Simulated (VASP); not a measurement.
# PbS (F-43m) in VASP: a series of runs

The runs below take PbS through G0W0 quasiparticle levels, with LDA, PBE.

Program: VASP 6.6.1. These are calculated values, not measurements. Logs are shortened: lines on timing, memory, paths and dates and some standing lists are left out, and cuts for length are marked.

## Step 1: The cell of the first run

Symmetry: F-43m, No. 216, cubic system. Conventional cell: a = 6.602 Å, b = 6.602 Å, c = 6.602 Å, α = 90.00°, β = 90.00°, γ = 90.00°. Pb (site symmetry -43m) has 4 S at 2.86 Å within 3.8 Å. S (site symmetry -43m) has 4 Pb at 2.86 Å within 3.8 Å.

## Step 2: G0W0 quasiparticle levels, LDA

POSCAR reads:

```
PbS
1.0
    0.0000000000      3.3009774971      3.3009774971
    3.3009774971      0.0000000000      3.3009774971
    3.3009774971      3.3009774971      0.0000000000
Pb S
1 1
Direct
    0.0000000000      0.0000000000      0.0000000000
    0.2500000000      0.2500000000      0.2500000000
```

INCAR.step1 reads:

```
ALGO = Normal
EDIFF = 1E-8
ENCUT = 500
ISMEAR = 0
LASPH = T
LCHARG = F
LREAL = F
LWAVE = T
NELM = 100
PREC = Accurate
SIGMA = 0.01
```

INCAR.step2 reads:

```
ALGO = Exact
EDIFF = 1E-8
ENCUT = 500
ISMEAR = 0
ISTART = 1
LASPH = T
LCHARG = F
LOPTICS = T
LREAL = F
LWAVE = T
NBANDS = 41
NELM = 1
PREC = Accurate
SIGMA = 0.01
```

INCAR.step3 reads:

```
ALGO = EVGW0
EDIFF = 1E-8
ENCUT = 500
ENCUTGW = 60
ISMEAR = 0
ISTART = 1
LASPH = T
LCHARG = F
LREAL = F
LWAVE = F
NBANDS = 41
NBANDSGW = 19
NELMGW = 1
NOMEGA = 48
PREC = Accurate
PRECFOCK = Fast
SIGMA = 0.01
```

KPOINTS reads:

```
k-points
0
Gamma
  2 2 2
```

Potentials or basis: VASP PAW LDA potentials, release 64 (Pb_d_GW, S_GW).

Started as:

```bash
> cat potpaw_LDA.64/Pb_d_GW/POTCAR potpaw_LDA.64/S_GW/POTCAR > POTCAR
> cp INCAR.step1 INCAR
> mpirun -np 1 vasp_std > vasp.out
> cp INCAR.step2 INCAR
> mpirun -np 1 vasp_std > vasp.out
> cp INCAR.step3 INCAR
> mpirun -np 1 vasp_std > vasp.out
```

OUTCAR:

```text
EDIFF = 1E-8
   ENCUT = 500
   ENCUTGW = 60
   ISMEAR = 0
   ISTART = 1
   LASPH = T
   LREAL = F
   NELMGW = 1
   PREC = Accurate
   PRECFOCK = Fast

 ion  position               nearest neighbor table
   1  0.000  0.000  0.000-
   2  0.250  0.250  0.250-

  LATTYP: Found a face centered cubic cell.
 ALAT       =     6.6019549942

  Lattice vectors:

 A1 = (   0.0000000000,   3.3009774971,   3.3009774971)
 A2 = (   3.3009774971,   0.0000000000,   3.3009774971)
 A3 = (   3.3009774971,   3.3009774971,   0.0000000000)

Analysis of symmetry for initial positions (statically):
=====================================================================
 Subroutine PRICEL returns:
 Original cell was already a primitive cell.

 Routine SETGRP: Setting up the symmetry group for a
 face centered cubic supercell.

 Subroutine GETGRP returns: Found 24 space group operations
 (whereof 24 operations were pure point group operations)
 out of a pool of 48 trial point group operations.

The static configuration has the point symmetry T_d .

Analysis of symmetry for dynamics (positions and initial velocities):
=====================================================================
 Subroutine PRICEL returns:
 Original cell was already a primitive cell.

 Routine SETGRP: Setting up the symmetry group for a
 face centered cubic supercell.

 Subroutine GETGRP returns: Found 24 space group operations
 (whereof 24 operations were pure point group operations)
 out of a pool of 48 trial point group operations.

The dynamic configuration has the point symmetry T_d .

 Subroutine INISYM returns: Found 24 space group operations
 (whereof 24 operations are pure point group operations),
 and found     1 'primitive' translations

----------------------------------------------------------------------------------------

                                     Primitive cell

  volume of cell :      71.9379

  direct lattice vectors                    reciprocal lattice vectors
     0.000000000  3.300977497  3.300977497    -0.151470284  0.151470284  0.151470284
     3.300977497  0.000000000  3.300977497     0.151470284 -0.151470284  0.151470284
     3.300977497  3.300977497  0.000000000     0.151470284  0.151470284 -0.151470284

  length of vectors
     4.668287145  4.668287145  4.668287145     0.262354228  0.262354228  0.262354228

  position of ions in fractional coordinates (direct lattice)
     0.000000000  0.000000000  0.000000000
     0.250000000  0.250000000  0.250000000

  ion indices of the primitive-cell ions
   primitive index   ion index
                 1           1
                 2           2

----------------------------------------------------------------------------------------

 KPOINTS: k-points

Automatic generation of k-mesh.
 Grid dimensions read from file:
 generate k-points for:    2    2    2

 Generating k-lattice:

  Cartesian coordinates                     Fractional coordinates (reciprocal lattice)
    -0.075735142  0.075735142  0.075735142     0.500000000  0.000000000  0.000000000
     0.075735142 -0.075735142  0.075735142     0.000000000  0.500000000  0.000000000
     0.075735142  0.075735142 -0.075735142     0.000000000  0.000000000  0.500000000

  Length of vectors
     0.131177114  0.131177114  0.131177114

  Shift w.r.t. Gamma in fractional coordinates (k-lattice)
     0.000000000  0.000000000  0.000000000

 Subroutine IBZKPT returns following result:
 ===========================================

 Found      3 irreducible k-points:

 Following reciprocal coordinates:
            Coordinates               Weight
  0.000000  0.000000  0.000000      1.000000
  0.500000  0.000000  0.000000      4.000000
  0.500000  0.500000  0.000000      3.000000
   k-points           NKPTS =      3   k-points in BZ     NKDIM =      8   number of bands    NBANDS=     41
   number of dos      NEDOS =    301   number of ions     NIONS =      2
   total plane-waves  NPLWV =  46656
   dimension x,y,z NGX =    36 NGY =   36 NGZ =   36
   dimension x,y,z NGXF=    72 NGYF=   72 NGZF=   72
   ions per type =               1   1
   NGX,Y,Z   is equivalent  to a cutoff of  12.82, 12.82, 12.82 a.u.
   NGXF,Y,Z  is equivalent  to a cutoff of  25.64, 25.64, 25.64 a.u.
 SYSTEM =  unknown system
   PREC   = accura    normal or accurate (medium, high low for compatibility)
   ISTART =      1    job   : 0-new  1-cont  2-samecut
   ICHARG =      0    charge: 1-file 2-atom 10-const
   ISPIN  =      1    spin polarized calculation?
   LNONCOLLINEAR =      F non collinear calculations
   LSORBIT =      F    spin-orbit coupling
   LASPH  =      T    aspherical Exc in radial PAW
   ENCUT  =  500.0 eV  36.75 Ry    6.06 a.u.   8.51  8.51  8.51*2*pi/ulx,y,z
   NELM   =     60;   NELMIN=  2; NELMDL=  0     # of ELM steps
   EDIFF  = 0.1E-07   stopping-criterion for ELM
   LREAL  =      F    real-space projection
   EDIFFG = 0.1E-06   stopping-criterion for IOM
   NSW    =      0    number of steps for IOM
   IBRION =     -1    ionic relax: 0-MD 1-quasi-New 2-CG
   NFREE  =      0    steps in history (QN), initial steepest desc. (CG)
   ISIF   =      0    stress and relaxation
   ISYM   =      3    0-nonsym 1-usesym 2-fastsym
   POTIM  = 0.5000    time-step for ionic-motion
   TEBEG  =    0.0;   TEEND  =   0.0 temperature during run
   PSTRESS=    0.0 pullay stress
   NELECT =      22.0000    total number of electrons
   NUPDOWN=      -1.0000    fix difference up-down
   EMIN   =  10.00;   EMAX   =-10.00  energy-range for DOS
   EFERMI =   0.00;   METHOD = LEGACY
   ISMEAR =     0;   SIGMA  =   0.01  broadening in eV -4-tet -1-fermi 0-gaus
   EFERMI_NEDOS =   21; number of points for ismear=-14 and -15
   IALGO  =     38    algorithm
   IMIX   =      4    mixing-type and parameters
     AMIX     =   0.40;   BMIX     =  1.00
     AMIX_MAG =   1.60;   BMIX_MAG =  1.00
  volume/ion in A,a.u.               =      35.97       242.73
  Fermi-wavevector in a.u.,A,eV,Ry     =   1.102969  2.084308 16.552029  1.216540
  Thomas-Fermi vector in A             =   2.239420
   LORBIT       =      0    0 simple, 1 ext, 2 COOP (PROOUT), +10 PAW based schemes
   GGA     = CA    functional components
   LHFCALC =     T    Hartree Fock is set to
   PRECFOCK=fast      Normal, Fast or Accurate (Low or Medium for compatibility)
   ENCUT4O =  -1.0   cutoff for four orbital integrals eV
   NKREDX  =     1    reduce k-point grid by
   NKREDY  =     1    reduce k-point grid by
   NKREDZ  =     1    reduce k-point grid by
   AEXX    =    1.0000 exact exchange contribution
   HFSCREEN=    0.0000 screening length (either q_TF or 0.3 A-1)
   HFSCREENC=   0.0000 screening length for correlation (either q_TF or 0.3 A-1)
   ENCUTFOCK=  -1.0 apply spherical cutoff to Coloumb kernel
   IVDW    =     0    specifies the selected vdW correction
   LEPSILON=     F    determine dielectric tensor
   LRPA    =     F    only Hartree local field effects (RPA)
   LRPAFORCE           =     F    calculate RPA forces
   ENCUTGW             =  60.0    cutoff for response function in eV
   ENCUTGWSOFT         =  48.0    soft cutoff for Coulomb kernel in GW response function in eV
   ENCUTLF             =  -1.0    cutoff for local field effects
   NELMGW              =     1    number of iterations in solving QP/BSE equation
   NELMHF              =     1    number of iterations in the inner HF iteration
   NKREDLFX            =     1    NKREDLFY  =   1   NKREDLFZ  =   1
 non-spin polarized calculation
 Gauss-broadening in eV      SIGMA  =   0.01
  energy-cutoff  :      500.00
  volume of cell :       71.94
 maximum number of plane-waves:      1850
 NGX is ok and might be reduce to    36
  NGX = 20; NGY = 20; NGZ = 20
   NGX = 17   NGY = 17   NGZ = 17
 maximum number of plane-waves:        80
 NGX is ok and might be reduce to    14

 QP shifts <psi_nk| G(iteration)W_0 |psi_nk>: iteration 1
 for sc-GW calculations column KS-energies equals QP-energies in previous step
 and V_xc(KS)=  KS-energies - (<T + V_ion + V_H > + <T+V_H+V_ion>^1  + <V_x>^1)

 k-point   1 :       0.0000    0.0000    0.0000
  band No.  KS-energies  QP-energies   sigma(KS)   V_xc(KS)     V^pw_x(r,r')   Z            occupation Imag(sigma)

      1    -137.5506    -166.6075     -30.4112       6.2340     -36.1439       0.7929       2.0000       1.2007
      2     -15.4770     -24.3585     -20.7414      -9.8584     -25.3046       0.8161       2.0000       1.1684
      3     -15.4770     -24.3585     -20.7414      -9.8584     -25.3046       0.8161       2.0000       1.1684
      4     -15.4770     -24.3585     -20.7414      -9.8584     -25.3046       0.8161       2.0000       1.1684
      5     -15.4353     -24.3404     -20.7544      -9.8291     -25.2763       0.8151       2.0000       1.1301
      6     -15.4353     -24.3404     -20.7544      -9.8291     -25.2763       0.8151       2.0000       1.1301
[... 11 lines left out ...]
     18      10.5139      11.8558      -5.1505      -6.6899      -1.9097       0.8717       0.0000      -0.9494
     19      10.5139      11.8558      -5.1505      -6.6899      -1.9097       0.8717       0.0000      -0.9494

 k-point   2 :       0.5000    0.0000    0.0000
  band No.  KS-energies  QP-energies   sigma(KS)   V_xc(KS)     V^pw_x(r,r')   Z            occupation Imag(sigma)

      1    -137.5506    -166.6954     -30.4112       6.2337     -36.1439       0.7953       2.0000       1.2007
      2     -15.5079     -24.2664     -20.6425      -9.9011     -25.2572       0.8154       2.0000       1.2074
      3     -15.4663     -24.3451     -20.7487      -9.8554     -25.3060       0.8151       2.0000       1.1598
      4     -15.4663     -24.3451     -20.7487      -9.8554     -25.3060       0.8151       2.0000       1.1598
      5     -15.4312     -24.3175     -20.7657      -9.8330     -25.2874       0.8128       2.0000       1.1293
      6     -15.4312     -24.3175     -20.7657      -9.8330     -25.2874       0.8128       2.0000       1.1293
[... 11 lines left out ...]
     18       9.7552      11.3752      -6.7552      -8.6478      -3.5613       0.8560       0.0000      -0.9118
     19      11.4114      13.1923      -6.9995      -9.0762      -3.6797       0.8575       0.0000      -0.9883

 k-point   3 :       0.5000    0.5000    0.0000
  band No.  KS-energies  QP-energies   sigma(KS)   V_xc(KS)     V^pw_x(r,r')   Z            occupation Imag(sigma)

      1    -137.5503    -166.6171     -30.4112       6.2365     -36.1438       0.7931       2.0000       1.2006
      2     -15.5321     -24.2552     -20.5961      -9.9109     -25.2358       0.8164       2.0000       1.2263
      3     -15.4487     -24.3242     -20.7786      -9.8607     -25.3295       0.8129       2.0000       1.1500
      4     -15.4487     -24.3242     -20.7786      -9.8607     -25.3295       0.8129       2.0000       1.1500
      5     -15.4453     -24.3449     -20.7380      -9.8255     -25.2636       0.8155       2.0000       1.1379
      6     -15.4256     -24.3010     -20.7678      -9.8309     -25.2880       0.8115       2.0000       1.1263
[... 11 lines left out ...]
     18      11.1565      13.0476      -7.0829      -9.2982      -3.8815       0.8536       0.0000      -0.9045
     19      11.1565      13.0476      -7.0829      -9.2982      -3.8815       0.8536       0.0000      -0.9045
```

Wall time 85 s (1 thread of Intel Xeon 8259CL, shared host); peak memory 0.66 GiB.

What came out:

```
Band gap on the k mesh, mean-field level : 1.11 eV, direct
Quasiparticle gap                        : 2.64 eV
Least direct quasiparticle gap           : 2.64 eV
```

Mean-field levels at points of the mesh, in eV from the valence-band top:
| k point | band 9 | band 10 | band 11 | band 12 | band 13 | band 14 |
| --- | --- | --- | --- | --- | --- | --- |
| (0.00, 0.00, 0.00) | -1.23 | -1.23 | -1.23 | 2.86 | 2.86 | 2.86 |
| (0.50, 0.00, 0.00) | -1.75 | -1.75 | -1.50 | 3.57 | 3.57 | 3.95 |
| (0.50, 0.50, 0.00) | -2.46 | -2.46 | 0.00 | 1.11 | 5.47 | 5.47 |

Caveat: the k points lie up to 0.82 Å⁻¹ apart; screening cutoff and mesh are small and nothing is extrapolated, so the quasiparticle values aren't converged; spin-orbit coupling is left out, which moves the levels of the heavy elements. A k mesh can miss the band edges.

[end of part 1 of 2]

Refining the calculation:

The output of one of the VASP runs behind these results (PbS, GW on LDA, 2×2×2 mesh) holds a warning:

```
Automatic setting of frequency mesh for GW failed. Frequency mesh
properly not suitable for determining QP energies. Consider
increasing number of kpoints.
```

The frequency grid, with NOMEGA = 48 and OMEGAMAX left to VASP, is too coarse for a Kohn–Sham gap of 1.11 eV. The warning speaks of k-points, but it appears when OMEGAMAX/NOMEGA is more than about half the Kohn–Sham gap, and a denser frequency grid ends it on the same k mesh.

So the calculation was run again with these lines in the INCAR, all else as before:

```
NOMEGA = 96
OMEGAMAX = 30
```

The warning no longer appears. A third run, with NOMEGA = 192, tests whether that is enough.

|  | first run | second run | third run |
| --- | --- | --- | --- |
| quasiparticle gap (eV) | 2.64 | 1.75 | 1.74 |

The coarse grid made the gap 0.89 eV wider than the second run's. Refining further moves it by only 0.01 eV, so about 1.74 eV is the value to keep from these settings. The k mesh, the bands and the response cutoff are unchanged, so this says nothing about their convergence.

All runs used VASP 6.6.1, the later ones in a build with local bug fixes that don't change this comparison. The second took 62 s on one core of an Intel Xeon Platinum 8375C, on a shared host.
